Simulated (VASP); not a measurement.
# ZrO2 (Fm-3m) in VASP: G0W0 quasiparticle levels with LDA

Aim: the G0W0 quasiparticle levels of ZrO2 with LDA.

All numbers are computed with VASP 6.6.1; they aren't measurements. Logs are shortened: lines on timing, memory, paths and dates and some standing lists are left out, and cuts for length are marked.

### Step 1. The cell of the first run

It takes space group Fm-3m (No. 225, cubic). Conventional cell: a = 5.089 Å, b = 5.089 Å, c = 5.089 Å, α = 90.00°, β = 90.00°, γ = 90.00°. Within 2.9 Å of Zr (site symmetry m-3m) lie 8 O at 2.20 Å. O (site symmetry -43m) has 4 Zr at 2.20 Å and 6 O at 2.54 Å within 2.9 Å.

### Step 2. G0W0 quasiparticle levels, LDA

The input, POSCAR:

```
ZrO2
1.0
    0.0000000000      2.5447135875      2.5447135875
    2.5447135875      0.0000000000      2.5447135875
    2.5447135875      2.5447135875      0.0000000000
Zr O
1 2
Direct
    0.0000000000      0.0000000000      0.0000000000
    0.2500000000      0.2500000000      0.2500000000
    0.7500000000      0.7500000000      0.7500000000
```

The input, INCAR.step1:

```
SYSTEM = ZrO2
PREC = Accurate
ENCUT = 500
EDIFF = 1E-8
ISMEAR = 0
SIGMA = 0.01
LREAL = .False.
LASPH = .True.
NELM = 100
ALGO = Normal
LWAVE = .True.
LCHARG = .False.
GGA = CA
```

The input, INCAR.step2:

```
SYSTEM = ZrO2
PREC = Accurate
ENCUT = 500
EDIFF = 1E-8
ISMEAR = 0
SIGMA = 0.01
LREAL = .False.
LASPH = .True.
NELM = 1
ALGO = Exact
LWAVE = .True.
LCHARG = .False.
GGA = CA
NBANDS = 72
LOPTICS = .True.
ISTART = 1
```

The input, INCAR.step3:

```
SYSTEM = ZrO2
PREC = Accurate
ENCUT = 500
EDIFF = 1E-8
ISMEAR = 0
SIGMA = 0.01
LREAL = .False.
LASPH = .True.
ALGO = EVGW0
LWAVE = .False.
LCHARG = .False.
GGA = CA
NELMGW = 1
NBANDS = 72
ENCUTGW = 80.0
NOMEGA = 48
PRECFOCK = Fast
ISTART = 1
NBANDSGW = 20
```

The input, KPOINTS:

```
regular mesh
0
Gamma
  4 4 4
  0 0 0
```

Potentials or basis: VASP PAW LDA potentials, release 64 (Zr_sv_GW, O_GW).

Command:

```bash
> cat potpaw_LDA.64/Zr_sv_GW/POTCAR potpaw_LDA.64/O_GW/POTCAR > POTCAR
> cp INCAR.step1 INCAR
> mpirun -np 1 vasp_std > vasp.out
> cp INCAR.step2 INCAR
> mpirun -np 1 vasp_std > vasp.out
> cp INCAR.step3 INCAR
> mpirun -np 1 vasp_std > vasp.out
```

OUTCAR:

```text
SYSTEM = ZrO2
   PREC = Accurate
   ENCUT = 500
   EDIFF = 1E-8
   ISMEAR = 0
   LREAL = .False.
   LASPH = .True.
   GGA = CA
   NELMGW = 1
   ENCUTGW = 80.0
   PRECFOCK = Fast
   ISTART = 1

 ion  position               nearest neighbor table
   1  0.000  0.000  0.000-   3 2.20   3 2.20   3 2.20   2 2.20   3 2.20   2 2.20   2 2.20   2 2.20

   2  0.250  0.250  0.250-   1 2.20   1 2.20   1 2.20   1 2.20
   3  0.750  0.750  0.750-   1 2.20   1 2.20   1 2.20   1 2.20

  LATTYP: Found a face centered cubic cell.
 ALAT       =     5.0894271750

  Lattice vectors:

 A1 = (   0.0000000000,   2.5447135875,   2.5447135875)
 A2 = (   2.5447135875,   0.0000000000,   2.5447135875)
 A3 = (   2.5447135875,   2.5447135875,   0.0000000000)

Analysis of symmetry for initial positions (statically):
=====================================================================
 Subroutine PRICEL returns:
 Original cell was already a primitive cell.

 Routine SETGRP: Setting up the symmetry group for a
 face centered cubic supercell.

 Subroutine GETGRP returns: Found 48 space group operations
 (whereof 48 operations were pure point group operations)
 out of a pool of 48 trial point group operations.

The static configuration has the point symmetry O_h .

Analysis of symmetry for dynamics (positions and initial velocities):
=====================================================================
 Subroutine PRICEL returns:
 Original cell was already a primitive cell.

 Routine SETGRP: Setting up the symmetry group for a
 face centered cubic supercell.

 Subroutine GETGRP returns: Found 48 space group operations
 (whereof 48 operations were pure point group operations)
 out of a pool of 48 trial point group operations.

The dynamic configuration has the point symmetry O_h .

 Subroutine INISYM returns: Found 48 space group operations
 (whereof 48 operations are pure point group operations),
 and found     1 'primitive' translations

----------------------------------------------------------------------------------------

                                     Primitive cell

  volume of cell :      32.9569

  direct lattice vectors                    reciprocal lattice vectors
     0.000000000  2.544713587  2.544713587    -0.196485767  0.196485767  0.196485767
     2.544713587  0.000000000  2.544713587     0.196485767 -0.196485767  0.196485767
     2.544713587  2.544713587  0.000000000     0.196485767  0.196485767 -0.196485767

  length of vectors
     3.598768468  3.598768468  3.598768468     0.340323331  0.340323331  0.340323331

  position of ions in fractional coordinates (direct lattice)
     0.000000000  0.000000000  0.000000000
     0.250000000  0.250000000  0.250000000
     0.750000000  0.750000000  0.750000000

  ion indices of the primitive-cell ions
   primitive index   ion index
                 1           1
                 2           2
                 3           3

----------------------------------------------------------------------------------------

 KPOINTS: regular mesh

Automatic generation of k-mesh.
 Grid dimensions read from file:
 generate k-points for:    4    4    4

 Generating k-lattice:

  Cartesian coordinates                     Fractional coordinates (reciprocal lattice)
    -0.049121442  0.049121442  0.049121442     0.250000000  0.000000000  0.000000000
     0.049121442 -0.049121442  0.049121442     0.000000000  0.250000000  0.000000000
     0.049121442  0.049121442 -0.049121442     0.000000000  0.000000000  0.250000000

  Length of vectors
     0.085080833  0.085080833  0.085080833

  Shift w.r.t. Gamma in fractional coordinates (k-lattice)
     0.000000000  0.000000000  0.000000000

 Subroutine IBZKPT returns following result:
 ===========================================

 Found      8 irreducible k-points:

 Following reciprocal coordinates:
            Coordinates               Weight
  0.000000  0.000000  0.000000      1.000000
  0.250000  0.000000  0.000000      8.000000
  0.500000  0.000000  0.000000      4.000000
  0.250000  0.250000  0.000000      6.000000
  0.500000  0.250000  0.000000     24.000000
 -0.250000  0.250000  0.000000     12.000000
  0.500000  0.500000  0.000000      3.000000
 -0.250000  0.500000  0.250000      6.000000
   k-points           NKPTS =      8   k-points in BZ     NKDIM =     64   number of bands    NBANDS=     72
   number of dos      NEDOS =    301   number of ions     NIONS =      3
   total plane-waves  NPLWV =  21952
   dimension x,y,z NGX =    28 NGY =   28 NGZ =   28
   dimension x,y,z NGXF=    56 NGYF=   56 NGZF=   56
   ions per type =               1   2
   NGX,Y,Z   is equivalent  to a cutoff of  12.93, 12.93, 12.93 a.u.
   NGXF,Y,Z  is equivalent  to a cutoff of  25.87, 25.87, 25.87 a.u.
 SYSTEM =  ZrO2
   PREC   = accura    normal or accurate (medium, high low for compatibility)
   ISTART =      1    job   : 0-new  1-cont  2-samecut
   ICHARG =      0    charge: 1-file 2-atom 10-const
   ISPIN  =      1    spin polarized calculation?
   LNONCOLLINEAR =      F non collinear calculations
   LSORBIT =      F    spin-orbit coupling
   LASPH  =      T    aspherical Exc in radial PAW
   ENCUT  =  500.0 eV  36.75 Ry    6.06 a.u.   6.56  6.56  6.56*2*pi/ulx,y,z
   NELM   =     60;   NELMIN=  2; NELMDL=  0     # of ELM steps
   EDIFF  = 0.1E-07   stopping-criterion for ELM
   LREAL  =      F    real-space projection
   EDIFFG = 0.1E-06   stopping-criterion for IOM
   NSW    =      0    number of steps for IOM
   IBRION =     -1    ionic relax: 0-MD 1-quasi-New 2-CG
   NFREE  =      0    steps in history (QN), initial steepest desc. (CG)
   ISIF   =      0    stress and relaxation
   ISYM   =      3    0-nonsym 1-usesym 2-fastsym
   POTIM  = 0.5000    time-step for ionic-motion
   TEBEG  =    0.0;   TEEND  =   0.0 temperature during run
   PSTRESS=    0.0 pullay stress
   NELECT =      24.0000    total number of electrons
   NUPDOWN=      -1.0000    fix difference up-down
   EMIN   =  10.00;   EMAX   =-10.00  energy-range for DOS
   EFERMI =   0.00;   METHOD = LEGACY
   ISMEAR =     0;   SIGMA  =   0.01  broadening in eV -4-tet -1-fermi 0-gaus
   EFERMI_NEDOS =   21; number of points for ismear=-14 and -15
   IALGO  =     38    algorithm
   IMIX   =      4    mixing-type and parameters
     AMIX     =   0.40;   BMIX     =  1.00
     AMIX_MAG =   1.60;   BMIX_MAG =  1.00
  volume/ion in A,a.u.               =      10.99        74.13
  Fermi-wavevector in a.u.,A,eV,Ry     =   1.472865  2.783312 29.515553  2.169332
  Thomas-Fermi vector in A             =   2.587828
   LORBIT       =      0    0 simple, 1 ext, 2 COOP (PROOUT), +10 PAW based schemes
   GGA     = CA    functional components
   LHFCALC =     T    Hartree Fock is set to
   PRECFOCK=fast      Normal, Fast or Accurate (Low or Medium for compatibility)
   ENCUT4O =  -1.0   cutoff for four orbital integrals eV
   NKREDX  =     1    reduce k-point grid by
   NKREDY  =     1    reduce k-point grid by
   NKREDZ  =     1    reduce k-point grid by
   AEXX    =    1.0000 exact exchange contribution
   HFSCREEN=    0.0000 screening length (either q_TF or 0.3 A-1)
   HFSCREENC=   0.0000 screening length for correlation (either q_TF or 0.3 A-1)
   ENCUTFOCK=  -1.0 apply spherical cutoff to Coloumb kernel
   IVDW    =     0    specifies the selected vdW correction
   LEPSILON=     F    determine dielectric tensor
   LRPA    =     F    only Hartree local field effects (RPA)
   LRPAFORCE           =     F    calculate RPA forces
   ENCUTGW             =  80.0    cutoff for response function in eV
   ENCUTGWSOFT         =  64.0    soft cutoff for Coulomb kernel in GW response function in eV
   ENCUTLF             =  -1.0    cutoff for local field effects
   NELMGW              =     1    number of iterations in solving QP/BSE equation
   NELMHF              =     1    number of iterations in the inner HF iteration
   NKREDLFX            =     1    NKREDLFY  =   1   NKREDLFZ  =   1
 non-spin polarized calculation
 Gauss-broadening in eV      SIGMA  =   0.01
  energy-cutoff  :      500.00
  volume of cell :       32.96
 maximum number of plane-waves:       869
 NGX is ok and might be reduce to    28
  NGX = 16; NGY = 16; NGZ = 16
   NGX = 13   NGY = 13   NGZ = 13
 maximum number of plane-waves:        59
 NGX is ok and might be reduce to    14

 QP shifts <psi_nk| G(iteration)W_0 |psi_nk>: iteration 1
 for sc-GW calculations column KS-energies equals QP-energies in previous step
 and V_xc(KS)=  KS-energies - (<T + V_ion + V_H > + <T+V_H+V_ion>^1  + <V_x>^1)

 k-point   1 :       0.0000    0.0000    0.0000
  band No.  KS-energies  QP-energies   sigma(KS)   V_xc(KS)     V^pw_x(r,r')   Z            occupation Imag(sigma)

      1     -40.9506     -42.4796     -22.8225     -20.4923     -34.2206       0.6561       2.0000       1.3728
      2     -18.9371     -20.1478     -21.1927     -19.5661     -27.5863       0.7443       2.0000       0.6250
      3     -18.9371     -20.1478     -21.1927     -19.5661     -27.5863       0.7443       2.0000       0.6250
      4     -18.9371     -20.1478     -21.1927     -19.5661     -27.5863       0.7443       2.0000       0.6250
      5     -11.1571     -12.7779     -20.9354     -18.5738     -30.3216       0.6863       2.0000       1.2782
      6      -8.4829     -10.3671     -22.8832     -20.2992     -31.8063       0.7292       2.0000       1.1000
[... 12 lines left out ...]
     19      20.8453      22.0035      -9.6583     -11.0686      -4.3948       0.8212       0.0000      -0.4385
     20      20.8453      22.0035      -9.6583     -11.0686      -4.3948       0.8212       0.0000      -0.4385

 k-point   2 :       0.2500    0.0000    0.0000
  band No.  KS-energies  QP-energies   sigma(KS)   V_xc(KS)     V^pw_x(r,r')   Z            occupation Imag(sigma)

      1     -40.9256     -42.4559     -22.8327     -20.5089     -34.2231       0.6586       2.0000       1.3673
      2     -19.3099     -20.5030     -20.9164     -19.2911     -27.7284       0.7342       2.0000       0.8127
      3     -18.9735     -20.1905     -21.1752     -19.5394     -27.5959       0.7440       2.0000       0.6433
      4     -18.9735     -20.1905     -21.1752     -19.5394     -27.5959       0.7440       2.0000       0.6433
      5     -10.4489     -12.1306     -21.4219     -19.0227     -30.4490       0.7009       2.0000       1.1915
      6      -8.9423     -10.7612     -22.4895     -19.9666     -31.3930       0.7210       2.0000       1.1165
[... 12 lines left out ...]
     19      19.8629      21.2359     -11.1815     -12.8725      -5.8905       0.8119       0.0000      -0.4382
     20      22.6865      23.9995     -10.0727     -11.6742      -4.5673       0.8198       0.0000      -0.5546
[... 102 lines left out ...]
      3     -19.1193     -20.3469     -21.0906     -19.4234     -27.6202       0.7363       2.0000       0.7148
      4     -19.1193     -20.3469     -21.0906     -19.4234     -27.6202       0.7363       2.0000       0.7148
      5      -9.7524     -11.4749     -21.9082     -19.4556     -31.0602       0.7024       2.0000       1.1896
      6      -8.9518     -10.7322     -22.5375     -20.1010     -30.8692       0.7307       2.0000       1.0163
[... 12 lines left out ...]
     19      20.2537      21.4580     -10.8019     -12.3146      -5.0283       0.7961       0.0000      -0.7005
     20      22.7313      24.7287     -13.2382     -15.7128      -7.3378       0.8072       0.0000      -0.7332

 k-point   8 :      -0.2500    0.5000    0.2500
  band No.  KS-energies  QP-energies   sigma(KS)   V_xc(KS)     V^pw_x(r,r')   Z            occupation Imag(sigma)

      1     -40.8849     -42.4399     -22.8485     -20.5391     -34.2274       0.6733       2.0000       1.3583
      2     -19.4179     -20.6095     -20.8572     -19.2351     -27.7777       0.7346       2.0000       0.8628
      3     -19.4179     -20.6095     -20.8572     -19.2351     -27.7777       0.7346       2.0000       0.8628
      4     -19.1237     -20.3505     -21.0849     -19.4159     -27.6131       0.7350       2.0000       0.7142
      5      -9.3354     -11.0829     -22.2453     -19.7986     -30.9540       0.7142       2.0000       1.0952
      6      -9.3354     -11.0829     -22.2453     -19.7986     -30.9540       0.7142       2.0000       1.0952
[... 12 lines left out ...]
     19      22.4753      23.9564     -11.8575     -13.7084      -6.1016       0.8002       0.0000      -0.6396
     20      22.4753      23.9564     -11.8575     -13.7084      -6.1016       0.8002       0.0000      -0.6396
```

It took 2.6 min on 1 thread of AMD EPYC 7R13 (Zen 3), shared host; peak memory 0.26 GiB.

What came out:

```yaml
Quasiparticle_gap: 4.77 eV
Least_direct_quasiparticle_gap: 5.13 eV
Band_gap_of_the_starting_levels_on_the_mesh: 3.24 eV
Least_direct_gap_of_the_starting_levels_on_the_mesh: 3.66 eV
```

Caveat: the k points lie up to 0.53 Å⁻¹ apart; screening cutoff and mesh are small and nothing is extrapolated, so the quasiparticle values aren't converged.

Refining the calculation:

A setting needs another look in the VASP run above. The frequency grid, with NOMEGA = 48 and OMEGAMAX left to VASP, is too coarse. By default VASP stretches the grid to reach the deepest valence level, and Zr_sv_GW holds deep semicore states, so few points are left for the transitions near the gap.

So the calculation was run again with these lines in the INCAR, all else as before:

```
NOMEGA = 96
OMEGAMAX = 30
```

A third run, with NOMEGA = 192, tests whether that is enough.

|  | first run | second run | third run |
| --- | --- | --- | --- |
| quasiparticle gap (eV) | 4.77 | 4.71 | 4.68 |
| least direct quasiparticle gap (eV) | 5.13 | 5.06 | 5.05 |

The gap is not yet settled: the two finer grids differ by 0.03 eV. VASP's default broadening (CSHIFT) shrinks with the grid's spacing, so finer grids also sharpen the poles, and the three values, 4.68 to 4.77 eV, show the uncertainty from this source. The k mesh, the bands and the response cutoff are unchanged, so this says nothing about their convergence.

All runs used VASP 6.6.1, the later ones in a build with local bug fixes that don't change this comparison. The second took 68 s on one core of an Intel Xeon 6975P-C, on a shared host.
